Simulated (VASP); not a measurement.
The system is Si4Se3.

```
Si Se
1.0
     5.20000    0.00000    0.00000
     0.00000    5.20000    0.00000
     0.00000    0.00000    5.20000
Si Se
4 3
Direct
  0.20000 0.20000 0.20000
  0.80000 0.80000 0.20000
  0.80000 0.20000 0.80000
  0.20000 0.80000 0.80000
  0.50000 0.00000 0.50000
  0.00000 0.50000 0.50000
  0.50000 0.50000 0.00000
```

```yaml
Program: VASP 6.6.1
Task: relaxation of cell and atoms
Functional: PBE
Potentials_or_basis: VASP PAW PBE potentials, release 64 (Si, Se)
Cutoff: 500 eV
k_mesh: 3 × 3 × 3
Occupations: gaussian, width 0.2 eV
Spin: no spin polarisation
```

At the start: pressure 5.9 GPa; volume 20.09 Å³/atom.

Question: How do energy, volume and symmetry change on relaxing?

Answer: Over 8 steps the energy falls by 172.6 meV/atom and the volume is 20.03 Å³/atom (-0.3 %); space group P-43m (No. 215, to 0.1 Å) before and after.

The path:
| step | energy change (eV) | largest force (eV/Å) | pressure (GPa) | volume (Å³) |
| --- | --- | --- | --- | --- |
| 1 | 0.0000 | 2.3790 | 5.87 | 140.61 |
| 2 | -0.8021 | 0.7471 | -3.24 | 156.13 |
| 3 | -0.8022 | 0.7413 | -3.27 | 156.19 |
| 4 | -1.0771 | 0.4848 | -2.51 | 149.20 |
| 5 | -1.2000 | 0.2533 | -0.44 | 141.40 |
| 6 | -1.2022 | 0.0924 | -0.89 | 142.62 |
| 7 | -1.2026 | 0.1324 | -0.77 | 142.30 |
| 8 | -1.2083 | 0.0569 | 0.18 | 140.20 |

Final structure:
```
Si Se
1.0
     5.19496    0.00000    0.00000
     0.00000    5.19496    0.00000
     0.00000    0.00000    5.19496
Si Se
4 3
Direct
  0.17578 0.17578 0.17578
  0.82422 0.82422 0.17578
  0.82422 0.17578 0.82422
  0.17578 0.82422 0.82422
  0.50000 0.00000 0.50000
  0.00000 0.50000 0.50000
  0.50000 0.50000 0.00000
```

Caveat: the k points lie up to 0.40 Å⁻¹ apart in the final cell; the highest band isn't always empty, so the run may have too few bands; the relaxation stopped at a loose force limit of 0.08 eV/Å, so its end isn't a converged minimum.

Cost: the PBE cell relaxation behind this (7 atoms in its input) took 3.1 min of wall time on one MPI rank of Intel Xeon 8259CL. The command was `mpirun -np 1 vasp_std > vasp.out`. The host was shared, so the time is rough.

Follow-up:

There is a warning in the output of the VASP run above:

```
Your highest band is occupied at some k-points! Unless you are
performing a calculation for an insulator or semiconductor, without
unoccupied bands, you have included TOO FEW BANDS!! Please increase
the parameter NBANDS in file INCAR to ensure that the highest band
is unoccupied at all k-points. It is always recommended to include
a few unoccupied bands to accelerate the convergence of
molecular-dynamics runs (even for insulators or semiconductors),
since the presence of unoccupied bands improves wavefunction
prediction and helps to suppress 'band-crossings'.
```

With 21 bands the highest one wasn't always empty. A run without an empty band can't tell whether further states should be occupied, and if they should, its results are off.

The run was repeated with this line in the INCAR, all else as before:

```
NBANDS = 30
```

The warning no longer appears.

|  | first run | second run |
| --- | --- | --- |
| relaxed volume per atom (Å³) | 20.03 | 20.10 |
| relaxed length of the first cell vector (Å) | 5.195 | 5.201 |

Here the values hardly move, which could only be known by checking.

Both runs used VASP 6.6.1, the later one in a build with local bug fixes. The second took 121 s on one core of an Intel Xeon Platinum 8259CL, on a shared host.
